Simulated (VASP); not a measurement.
# ZrFe5Co14 in VASP: a series of runs, part 2 of 2

VASP 6.6.1. The steps go on from the part before.

## Step 4: Single point, PBE

INCAR reads:

```
SYSTEM = ZrFe5Co14
ALGO     = Normal         ! electronic algorithm
EDIFF    = 1E-6           ! SCF threshold, eV
ENCUT    = 520            ! plane-wave cutoff, eV
GGA      = PE             ! functional
ISIF     = 2              ! what is computed and relaxed
ISMEAR   = -1             ! smearing method
ISYM     = 0            
LASPH    = .TRUE.         ! aspherical terms in the spheres
LCHARG   = .FALSE.        ! write CHGCAR
LREAL    = Auto         
LWAVE    = .FALSE.        ! write WAVECAR
NBANDS   = 105            ! bands
NELM     = 60             ! most SCF steps
PREC     = Accurate       ! precision mode
SIGMA    = 0.2249         ! smearing width, eV
```

KPOINTS reads:

```
Automatic mesh
0
Gamma
  1 1 1
  0.25 0.25 0.25
```

POSCAR reads:

```
ZrFe5Co14
1.0
    6.0449880000     -0.0587590000     -0.2216450000
   -0.0587590000      6.4854100000     -0.0245630000
   -0.2216450000     -0.0245630000      6.0708720000
Co Fe Zr
14 5 1
Direct
    0.7236673072      0.1166029966      0.1267464311
    0.9129383307      0.5936437534      0.7408619203
    0.9610451687      0.9623163560      0.4518611549
    0.3366181096      0.4006748101      0.2205787729
    0.7317959124      0.4059836381      0.4006330690
    0.6458988094      0.4539913869      1.0281281885
    0.3197625716      0.8437505866      0.5811408675
    0.5414823523      0.7395910663      0.2520187267
    0.5824628933      0.9091119347      0.8311971500
    0.8454593100      0.7521340091      0.0744241513
    0.7572044087      0.2159304727      0.7146143868
    0.0133752373      0.9348523096      0.8403941529
    0.5201828682      0.0883521975      0.4299474815
    0.5722479878      0.5523696917      0.6603917464
    0.1509390421      0.9980584525      0.1515792449
    0.3901850059      0.2153759975      0.8814789434
    0.2944662857      0.5824224467      0.9329811306
    1.0302147667      0.3515807724      0.0774362942
    0.1510874151      0.6630661232      0.3118072104
    0.2035881841      0.3471100546      0.5481977494
```

Potentials or basis: VASP PAW PBE potentials, release 64 (Co, Fe, Zr_sv).

On the command line:

```bash
cat potpaw_PBE.64/Co/POTCAR potpaw_PBE.64/Fe/POTCAR potpaw_PBE.64/Zr_sv/POTCAR > POTCAR
mpirun -np 1 vasp_std > vasp.out
```

OUTCAR:

```text
SYSTEM = ZrFe5Co14
   EDIFF = 1E-6
   ENCUT = 520
   GGA = PE
   ISIF = 2
   ISMEAR = -1
   ISYM = 0
   LASPH = .TRUE.
   LREAL = Auto
   NELM = 60
   PREC = Accurate

 ion  position               nearest neighbor table
   1  0.724  0.117  0.127-  13 2.30   6 2.32   9 2.34  18 2.42   5 2.50  10 2.51  16 2.51   3 2.58
                            11 2.61  15 2.70   8 2.80  12 2.82   4 3.09
   2  0.913  0.594  0.741-  14 2.09  10 2.33  12 2.35  17 2.51   5 2.56  11 2.61   6 2.62  18 2.65
                            20 2.72   9 2.96   3 3.00  19 3.10
   3  0.961  0.962  0.452-  15 2.24  12 2.37   7 2.40  19 2.45   1 2.58  11 2.66  10 2.70  13 2.80
                            20 2.91   2 3.00   8 3.06
   4  0.337  0.401  0.221-  18 2.01  17 2.12  19 2.15  20 2.23   6 2.30  16 2.42   8 2.50   5 2.55
                            13 2.62  15 2.84  14 3.08   1 3.09
   5  0.732  0.406  0.401-  14 2.13  11 2.28   6 2.31  13 2.42   1 2.50   4 2.55   2 2.56   8 2.61
                            18 2.79  20 2.96  19 3.09  10 3.11  20 3.40
   6  0.646  0.454  0.028-  10 2.27  16 2.30   4 2.30   5 2.31   1 2.32  17 2.33  14 2.34   8 2.41
                            18 2.43  11 2.58   2 2.62
   7  0.320  0.844  0.581-   9 2.15  19 2.19  13 2.22   3 2.40  14 2.48   8 2.58  12 2.59  17 2.75
                            15 2.92  16 3.02  20 3.29  20 3.36
   8  0.541  0.740  0.252-  10 2.20   6 2.41  19 2.46   4 2.50  13 2.51  17 2.55   7 2.58   5 2.61
                            14 2.77   1 2.80   9 2.82  15 2.95   3 3.06
   9  0.582  0.909  0.831-   7 2.15   1 2.34  10 2.34  16 2.35  11 2.37  14 2.53  12 2.61  13 2.71
                             8 2.82  17 2.82   2 2.96
  10  0.845  0.752  0.074-  12 2.16   8 2.20   6 2.27   2 2.33   9 2.34  19 2.34  15 2.44   1 2.51
                             3 2.70  18 2.85   5 3.11
  11  0.757  0.216  0.715-   5 2.28  13 2.30   9 2.37  14 2.48  12 2.50  16 2.51   6 2.58   2 2.61
                             1 2.61   3 2.66  18 2.78  20 3.06
  12  0.013  0.935  0.840-  15 2.04  10 2.16   2 2.35   3 2.37  11 2.50   7 2.59   9 2.61   1 2.82
                            16 2.89  17 2.91  18 3.05  20 3.45
  13  0.520  0.088  0.430-   7 2.22   1 2.30  11 2.30   5 2.42   8 2.51   4 2.62  20 2.70   9 2.71
                            15 2.75   3 2.80  16 3.02
  14  0.572  0.552  0.660-   2 2.09   5 2.13   6 2.34  17 2.45   7 2.48  11 2.48   9 2.53  20 2.62
                             8 2.77  16 2.82   4 3.08
  15  0.151  0.998  0.152-  12 2.04   3 2.24  19 2.39  10 2.44  18 2.45  16 2.66   1 2.70  13 2.75
[... 156 lines left out ...]
 NGX is ok and might be reduce to    48
   NGX = 23   NGY = 25   NGZ = 23

 number of electron     177.9999999 magnetization

 Free energy of the ion-electron system (eV)
  ---------------------------------------------------
  ext. energy  EPLUGINS =         0.00000000
  ---------------------------------------------------
  free energy    TOTEN  =      -139.63712587 eV

  energy without entropy =     -132.46969538  energy(sigma->0) =     -136.05341062

 E-fermi :   8.6649     XC(G=0): -12.8930

 val. band max:        8.6555491202   @ k =   0.2500   0.2500   0.2500
 cond. band min:       8.6866598153   @ k =   0.2500   0.2500   0.2500
 fundamental gap:      0.0311106951
 Fermi energy:         8.6648802133

 k-point     1 :       0.2500    0.2500    0.2500
  band No.  band energies     occupation
      1     -39.7275      2.00000
      2     -18.0138      2.00000
      3     -17.8612      2.00000
      4     -17.8261      2.00000
      5       1.1624      2.00000
      6       2.7139      2.00000
[... 93 lines left out ...]
    100       9.0633      0.29075
    101       9.1165      0.23670
 [bands above 101 left out]

------------------------ aborting loop because EDIFF is reached ----------------------------------------

  FORCE on cell =-STRESS in cart. coord.  units (eV):
  Direction    XX          YY          ZZ          XY          YZ          ZX
  --------------------------------------------------------------------------------------
  -------------------------------------------------------------------------------------
  Total        8.1502279     -4.3898497     15.1300089      2.3656285     -1.2077815      6.3801596
  in kB       54.9445061    -29.5940344    101.9984814     15.9478102     -8.1422209     43.0116459
  external PRESSURE =      42.4496511 kB  Pullay stress =       0.0000000 kB

 VOLUME and BASIS-vectors are now :
 -----------------------------------------------------------------------------
  energy-cutoff  :      520.00
  volume of cell :      237.66
      direct lattice vectors                 reciprocal lattice vectors
     6.044988000 -0.058759000 -0.221645000     0.165663105  0.001523869  0.006054456
    -0.058759000  6.485410000 -0.024563000     0.001523869  0.154208637  0.000679570
    -0.221645000 -0.024563000  6.070872000     0.006054456  0.000679570  0.164944778

 POSITION                                       TOTAL-FORCE (eV/Angst)
 -----------------------------------------------------------------------------------
      4.33962      0.71058      0.60620         0.657791     -0.730448     -0.051493
      5.31961      3.77818      4.28075         2.062225      0.078461     -0.392553
      5.65281      6.17345      2.50654        -1.684486      0.158133      0.159153
      1.96242      2.57334      1.25465         5.163138     -2.447435      0.572834
      4.31104      2.58013      2.26002         1.548342      0.222439     -1.568437
      3.87154      2.90568      0.01645         0.808829     -0.079154     -0.916770
[... 12 lines left out ...]
      0.80525      4.28372      1.84317        -1.470434      0.926158     -0.594432
      1.08879      2.22572      3.27439        -2.523293     -1.821966      2.366271
 -----------------------------------------------------------------------------------
    total drift:                                0.001615     -0.002146      0.000689

  FREE ENERGIE OF THE ION-ELECTRON SYSTEM (eV)
  ---------------------------------------------------
  free  energy   TOTEN  =      -139.6371258696 eV

  energy  without entropy=     -132.4696953801  energy(sigma->0) =     -136.05341062
```

Run time: 4 min. Hardware: 1 thread of AMD EPYC 7R43 (Zen 3), shared host; peak memory 0.31 GiB.

Results:

* Free energy: -139.6371 eV
* Pressure: 4.2 GPa
* Largest force: 5.742 eV/Å

Forces on the atoms (eV/Å):
```
Co   0.658 -0.730 -0.051
Co   2.062  0.078 -0.393
Co  -1.684  0.158  0.159
Co   5.163 -2.447  0.573
Co   1.548  0.222 -1.568
Co   0.809 -0.079 -0.917
Co  -2.128 -0.087  0.202
Co  -1.090  0.402  0.711
Co   0.963 -0.851  0.339
Co   0.947 -0.476  2.012
Co   0.550  0.116  1.206
Co   0.636  1.158 -2.727
Co   0.372 -0.057 -0.436
Co  -2.742  1.136  0.246
Fe   2.048  1.101  1.429
Fe  -0.233 -0.997  0.801
Fe  -0.692  2.667 -1.545
Fe  -3.193 -0.418 -1.812
Fe  -1.470  0.926 -0.594
Zr  -2.523 -1.822  2.366
```

Levels at points of the mesh, in eV from the Fermi level:
| k point | band 87 | band 88 | band 89 | band 90 | band 91 | band 92 |
| --- | --- | --- | --- | --- | --- | --- |
| (0.25, 0.25, 0.25) | -0.10 | -0.07 | -0.01 | 0.02 | 0.06 | 0.10 |

Caveat: the k points lie up to 1.04 Å⁻¹ apart; the atoms stand as in a frame of molecular dynamics; the run has no spin polarisation.

## Step 5: The runs side by side

```tsv
cell	cutoff (eV)	smearing	mended	pressure (GPa)	largest force (eV/Å)
as given, atomic positions A	400	fermi-dirac 0.162 eV	yes	-4.4	4.27
as given, atomic positions B	400	fermi-dirac 0.162 eV	yes	-3.2	4.28
as given, atomic positions C	520	fermi-dirac 0.2249 eV	-	4.2	5.74
```

Alike in all rows: task single point; level PBE; potentials or basis VASP PAW PBE potentials, release 64 (Co, Fe, Zr_sv); no spin polarisation; k mesh 1 × 1 × 1, shifted.

Caveats: some runs use coarse meshes; the atoms stand as in a frame of molecular dynamics; the run has no spin polarisation.

Absolute energies hang on the potentials; compare differences alone.

A closer look at the VASP input:

There is a warning in the output of one of the VASP runs behind these results (ZrFe5Co14, PBE, 1×1×1 mesh):

```
Your highest band is occupied at some k-points! Unless you are
performing a calculation for an insulator or semiconductor, without
unoccupied bands, you have included TOO FEW BANDS!! Please increase
the parameter NBANDS in file INCAR to ensure that the highest band
is unoccupied at all k-points. It is always recommended to include
a few unoccupied bands to accelerate the convergence of
molecular-dynamics runs (even for insulators or semiconductors),
since the presence of unoccupied bands improves wavefunction
prediction and helps to suppress 'band-crossings'.
```

With 105 bands the highest one wasn't always empty. A run without an empty band can't tell whether further states should be occupied, and if they should, its results are off.

The run was repeated with this line in the INCAR, all else as before:

```
NBANDS = 147
```

The warning no longer appears.

|  | first run | second run |
| --- | --- | --- |
| energy per atom, σ → 0 (eV) | -6.8027 | -6.8013 |
| pressure (GPa) | 4.24 | 4.29 |
| largest force on an atom (eV/Å) | 5.742 | 5.741 |

Here the values hardly move, which could only be known by checking.

Both runs used VASP 6.6.1, the later one in a build with local bug fixes. The second took 191 s on one core of an Intel Xeon 6975P-C, on a shared host.
